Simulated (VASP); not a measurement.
# Quasiparticle energies of BiTeI in VASP

How does the gap of BiTeI change from the starting functional to GW? The cell has space group P3m1, a computed entry that need not be the common form of this compound. The start joins lattice constants measured in a paper with the fractional positions of a database entry.

Program: VASP 6.6.1. Level of theory: LDA; plane waves and PAW (Bi_d, Te, I), in the first sound run; inputs show where later runs differ. Results are calculated unless marked as measured.

## Step 1: The structure

It takes space group P3m1 (No. 156, trigonal). The conventional cell has a = 4.339 Å, b = 4.339 Å, c = 6.854 Å, α = 90.00°, β = 90.00°, γ = 120.00°. Bi has 3 Te at 2.98 Å and 3 I at 3.20 Å nearest. Te has 3 Bi at 2.98 Å nearest. Nearest to I lie 3 Bi at 3.20 Å. Farther neighbours and most contacts between anions are not listed.

Structure file:

```cif
data_structure
_symmetry_space_group_name_H-M 'P 1'
_symmetry_Int_Tables_number 1
_cell_length_a 4.3390
_cell_length_b 4.3390
_cell_length_c 6.8540
_cell_angle_alpha 90.000
_cell_angle_beta 90.000
_cell_angle_gamma 120.000
_cell_volume 111.75
loop_
_atom_site_label
_atom_site_type_symbol
_atom_site_fract_x
_atom_site_fract_y
_atom_site_fract_z
_atom_site_occupancy
Bi1 Bi 0.00000 0.00000 0.92134 1
Te2 Te 0.66667 0.33333 0.68688 1
I3 I 0.33333 0.66667 0.21109 1
```

## Step 2: Relaxation

The atoms are relaxed first inside the given cell, which is kept (ISIF = 2), since band edges depend on the positions.

INCAR

```
SYSTEM = BiTeI
PREC = Accurate
ENCUT = 400
EDIFF = 1E-06
NELM = 100
ISMEAR = 0
SIGMA = 0.05
LREAL = .FALSE.
ALGO = Normal
GGA = CA
NBANDS = 20
LWAVE = .FALSE.
LCHARG = .FALSE.
KPAR = 8
IBRION = 2
NSW = 60
ISIF = 2
EDIFFG = -0.01
```

POSCAR

```
BiTeI
1.0
    4.3390000000      0.0000000000      0.0000000000
   -2.1695000000      3.7576842300      0.0000000000
    0.0000000000      0.0000000000      6.8540000000
Bi Te I
1 1 1
Direct
    0.0000000000      0.0000000000      0.9213350900
    0.6666666700      0.3333333300      0.6868790400
    0.3333333300      0.6666666700      0.2110858600
```

KPOINTS

```
Automatic mesh
0
Gamma
6 6 3
0 0 0
```

PAW data sets: Bi_d, Te and I (PBE family, release 64).

Started as:

```bash
$ mpirun -np 8 vasp_std
```

Output:

```text
[banner, memory and clock lines left out]
running    8 mpi-ranks, on    1 nodes
 distrk:  each k-point on    1 cores,    8 groups
 distr:  one band on    1 cores,    1 groups

 POSCAR found type information on POSCAR BiTeI
 POSCAR found :  3 types and       3 ions
|                                                                             |
|           W    W    AA    RRRRR   N    N  II  N    N   GGGG   !!!           |
|           W    W   A  A   R    R  NN   N  II  NN   N  G    G  !!!           |
|           W    W  A    A  R    R  N N  N  II  N N  N  G       !!!           |
|           W WW W  AAAAAA  RRRRR   N  N N  II  N  N N  G  GGG   !            |
|           WW  WW  A    A  R   R   N   NN  II  N   NN  G    G                |
|           W    W  A    A  R    R  N    N  II  N    N   GGGG   !!!           |
|                                                                             |
|     For optimal performance we recommend to set                             |
|       NCORE = 2 up to number-of-cores-per-socket                            |
|     NCORE specifies how many cores store one orbital (NPAR=cpu/NCORE).      |
|     This setting can greatly improve the performance of VASP for DFT.       |
|     The default, NCORE=1 might be grossly inefficient on modern             |
|     multi-core architectures or massively parallel machines. Do your [...]  |
|     Unfortunately you need to use the default for GW and RPA                |
|     calculations (for HF NCORE is supported but not extensively tested      |
|     yet).                                                                   |
|                                                                             |

|                                                                             |
|               ----> ADVICE to this user running VASP <----                  |
|                                                                             |
|     You enforced a specific xc type in the INCAR file but a different       |
|     [... a line on the potential file left out ...]
|     I HOPE YOU KNOW WHAT YOU ARE DOING!                                     |
|                                                                             |

 LDA part: xc-table for (Slater(with rela. corr.)+CA(PZ))
 , standard interpolation
 POSCAR, INCAR and KPOINTS ok, starting setup
 FFT: planning ... GRIDC
 FFT: planning ... GRID_SOFT
 FFT: planning ... GRID
 WAVECAR not read
 entering main loop
       N       E                     dE             d eps       ncg     rms          rms(c)
DAV:   1     0.193151044728E+03    0.19315E+03   -0.10233E+04   688   0.110E+03
DAV:   2     0.505322060195E+01   -0.18810E+03   -0.18150E+03   772   0.281E+02
DAV:   3    -0.111172782631E+02   -0.16170E+02   -0.16047E+02   864   0.916E+01
DAV:   4    -0.115795900193E+02   -0.46231E+00   -0.46200E+00   900   0.179E+01
DAV:   5    -0.115898681912E+02   -0.10278E-01   -0.10278E-01   920   0.228E+00    0.524E+00
DAV:   6    -0.113825465899E+02    0.20732E+00   -0.65833E-01   900   0.552E+00    0.378E+00
DAV:   7    -0.113750087920E+02    0.75378E-02   -0.13835E-01   816   0.197E+00    0.126E+00
DAV:   8    -0.113740001255E+02    0.10087E-02   -0.12167E-02   780   0.745E-01    0.382E-01
DAV:   9    -0.113738733425E+02    0.12678E-03   -0.14275E-03   812   0.258E-01    0.109E-01
DAV:  10    -0.113738763015E+02   -0.29590E-05   -0.14423E-04   784   0.743E-02    0.278E-02
DAV:  11    -0.113738789529E+02   -0.26514E-05   -0.16308E-05  1056   0.294E-02    0.155E-02
DAV:  12    -0.113738791819E+02   -0.22906E-06   -0.95890E-07   476   0.572E-03
   1 F= -.11373879E+02 E0= -.11373879E+02  d E =-.113739E+02
 curvature:   0.00 expect dE= 0.000E+00 dE for cont linesearch  0.000E+00
 trial: gam= 0.00000 g(F)=  0.277E-01 g(S)=  0.000E+00 ort = 0.000E+00 (trialstep = 0.100E+01)
 search vector abs. value=  0.277E-01
 bond charge predicted
       N       E                     dE             d eps       ncg     rms          rms(c)
DAV:   1    -0.113911762822E+02   -0.17297E-01   -0.16820E+00   712   0.728E+00    0.235E-01
DAV:   2    -0.113957873880E+02   -0.46111E-02   -0.53761E-02   944   0.176E+00    0.101E-01
DAV:   3    -0.113957727770E+02    0.14611E-04   -0.74904E-04   852   0.219E-01    0.868E-02
DAV:   4    -0.113957437960E+02    0.28981E-04   -0.59316E-05   896   0.584E-02    0.525E-02
DAV:   5    -0.113957286176E+02    0.15178E-04   -0.50682E-05   788   0.493E-02    0.150E-02
DAV:   6    -0.113957286658E+02   -0.48151E-07   -0.56107E-06   764   0.149E-02
   2 F= -.11395729E+02 E0= -.11395729E+02  d E =-.218495E-01
[...]
3 F= -.11406897E+02 E0= -.11406897E+02  d E =-.330183E-01
[...]
4 F= -.11414002E+02 E0= -.11414002E+02  d E =-.710414E-02
[...]
5 F= -.11416879E+02 E0= -.11416879E+02  d E =-.998144E-02
[...]
6 F= -.11416891E+02 E0= -.11416891E+02  d E =-.999349E-02
 curvature:  -1.79 expect dE=-0.270E-04 dE for cont linesearch -0.162E-08
 trial: gam= 0.02166 g(F)=  0.151E-04 g(S)=  0.000E+00 ort = 0.287E-05 (trialstep = 0.158E+01)
 search vector abs. value=  0.195E-04
 bond charge predicted
       N       E                     dE             d eps       ncg     rms          rms(c)
DAV:   1    -0.114168980774E+02   -0.72570E-05   -0.27849E-03   700   0.294E-01    0.102E-02
DAV:   2    -0.114169050638E+02   -0.69865E-05   -0.80639E-05   864   0.654E-02    0.440E-03
DAV:   3    -0.114169051292E+02   -0.65375E-07   -0.19305E-06   616   0.116E-02
   7 F= -.11416905E+02 E0= -.11416905E+02  d E =-.141874E-04
 trial-energy change:   -0.000014  1 .order   -0.000014   -0.000024   -0.000004
 step:   1.8743(harm=  1.8743)  dis= 0.00089  next Energy=   -11.416905 (dE=-0.142E-04)
 reached required accuracy - stopping structural energy minimisation
```

Wall time 34 s (8 MPI ranks of Intel Xeon Platinum 8488C (Sapphire Rapids), shared host); peak memory 1.6 GiB.

The logs omit lines about the potential files and the build; timing stands in the text.

From OUTCAR (step 2):

```text
ion  position               nearest neighbor table
   1  0.000  0.000  0.921-   2 2.98   2 2.98   2 2.98   3 3.20   3 3.20   3 3.20
   2  0.667  0.333  0.687-   1 2.98   1 2.98   1 2.98
   3  0.333  0.667  0.211-   1 3.20   1 3.20   1 3.20

  LATTYP: Found a hexagonal cell.
 ALAT       =     4.3390000000
 C/A-ratio  =     1.5796266421

 Subroutine GETGRP returns: Found  6 space group operations
 (whereof  6 operations were pure point group operations)

The static configuration has the point symmetry C_3v.

 Found     17 irreducible k-points:

   k-points           NKPTS =     17   k-points in BZ     NKDIM =     17   number of bands    NBANDS=     20

   dimension x,y,z NGX =    28 NGY =   28 NGZ =   48
   dimension x,y,z NGXF=    56 NGYF=   56 NGZF=   96

   ENCUT  =  400.0 eV  29.40 Ry    5.42 a.u.   7.08  7.08 11.18*2*pi/ulx,y,z

   NELECT =      28.0000    total number of electrons

 k-points in reciprocal lattice and weights: Automatic mesh
   0.00000000  0.00000000  0.00000000       0.009
   0.16666667  0.00000000  0.00000000       0.056
   0.33333333  0.00000000  0.00000000       0.056
   0.50000000  0.00000000  0.00000000       0.028
   0.16666667  0.16666667  0.00000000       0.056
   0.33333333  0.16666667  0.00000000       0.111
   0.33333333  0.33333333  0.00000000       0.019
   0.00000000  0.00000000  0.33333333       0.019
   0.16666667  0.00000000  0.33333333       0.056
[...]
-0.16666667  0.50000000  0.33333333       0.111
   0.33333333  0.33333333  0.33333333       0.037

 average (electrostatic) potential at core
       1-106.3274       2 -89.1544       3 -90.8725

 E-fermi :   4.4491

 k-point     1 :       0.0000    0.0000    0.0000
  band No.  band energies     occupation
    ...
     10       2.9048      2.00000
     11       2.9048      2.00000
     12       3.3957      2.00000
     13       3.3957      2.00000
     14       3.4738      2.00000
     15       5.8027      0.00000
     16       6.3348      0.00000
     17       6.3348      0.00000
     18      10.1121      0.00000
     19      10.4797      0.00000
    ...

 k-point     2 :       0.1667    0.0000    0.0000
  band No.  band energies     occupation
    ...
     10       2.0713      2.00000
     11       2.3536      2.00000
     12       3.5232      2.00000
     13       3.5556      2.00000
     14       4.0176      2.00000
     15       5.8628      0.00000
     16       6.5433      0.00000
     17       6.5521      0.00000
     18       9.6430      0.00000
     19      10.5327      0.00000
    ...

 k-point     3 :       0.3333    0.0000    0.0000
  band No.  band energies     occupation
    ...
     10       1.1172      2.00000
     11       1.7317      2.00000
     12       2.6611      2.00000
     13       3.4837      2.00000
     14       3.8223      2.00000
     15       5.9019      0.00000
     16       6.7615      0.00000
     17       7.6154      0.00000
     18       8.6859      0.00000
     19      11.3186      0.00000
    ...

  Total       -0.5604952     -0.5604952     -0.6215027      0.0000000     -0.0000000      0.0000000
  in kB       -8.0357873     -8.0357873     -8.9104493      0.0000000     -0.0000000      0.0000000
  external PRESSURE =      -8.3273413 kB  Pullay stress =       0.0000000 kB

  energy-cutoff  :      400.00
  volume of cell :      111.75
      direct lattice vectors                 reciprocal lattice vectors
     4.339000000  0.000000000  0.000000000     0.230467850  0.133060675  0.000000000
    -2.169500000  3.757684230  0.000000000     0.000000000  0.266121350  0.000000000
     0.000000000  0.000000000  6.854000000     0.000000000  0.000000000  0.145900204

 POSITION                                       TOTAL-FORCE (eV/Angst)
 -----------------------------------------------------------------------------------
      0.00000      0.00000      6.31483        -0.000000      0.000000     -0.000062
      2.16950      1.25256      4.61872        -0.000000      0.000000     -0.001905
     -0.00000      2.50512      1.53593         0.000000     -0.000000      0.001967
 -----------------------------------------------------------------------------------
    total drift:                                0.000005     -0.000003     -0.002537

  FREE ENERGIE OF THE ION-ELECTRON SYSTEM (eV)
  ---------------------------------------------------
  free  energy   TOTEN  =       -11.4169051292 eV

  energy  without entropy=      -11.4169051292  energy(sigma->0) =      -11.41690513

 reached required accuracy - stopping structural energy minimisation

[... 3 further parts left out ...]
```

The PAW data sets were made with PBE, though LDA sets exist; this is a small mismatch. The run keeps the 6 symmetry operations of its start, so it cannot find a distortion of lower symmetry.

The steps of the relaxation:

```tsv
step	energy less that of the first step (eV)	largest force (eV/Å)
1	0.0000	0.6158
2	-0.0218	0.3430
3	-0.0330	0.2850
4	-0.0401	0.1454
5	-0.0430	0.0121
6	-0.0430	0.0135
7	-0.0430	0.0020
```

The atoms that moved most (Å):

```tsv
atom	dx	dy	dz	length
I3	0.000	0.000	0.089	0.089
Te2	0.000	0.000	-0.089	0.089
```

Final coordinates:

```
Bi Te I
1.0
     4.33900    0.00000    0.00000
    -2.16950    3.75768    0.00000
     0.00000    0.00000    6.85400
Bi Te I
1 1 1
Direct
  0.00000 0.00000 0.92133
  0.66667 0.33333 0.67387
  0.33333 0.66667 0.22409
```

Numbers from this step:

```
free energy (TOTEN) : -11.42 eV
Fermi energy        : 4.449 eV
pressure            : -0.8327 GPa
```

At LDA, with these data sets, the largest force is down to 0.0020 eV/Å.

(Continued in part 2 of 4.)

[Lines on the potential files, build, host, timing and source positions are cut from VASP's logs without a mark.]

[Logs are printed without paths, hosts, clocks, repeated set-up lines and the standing remarks that a program may print on its own settings, such as how far it seeks lower states.]

[Hosts, paths, dates, database ids (printed as entryN), source tags and the programs' standing remarks are cut or masked in the printed files.]

[Pressures printed for these runs are not shown converged in the cutoff: they can be off by several GPa and have the wrong sign.]

[In band tables of VASP the shares of atoms and orbitals are scaled to a sum of 1 inside the atoms' spheres.]
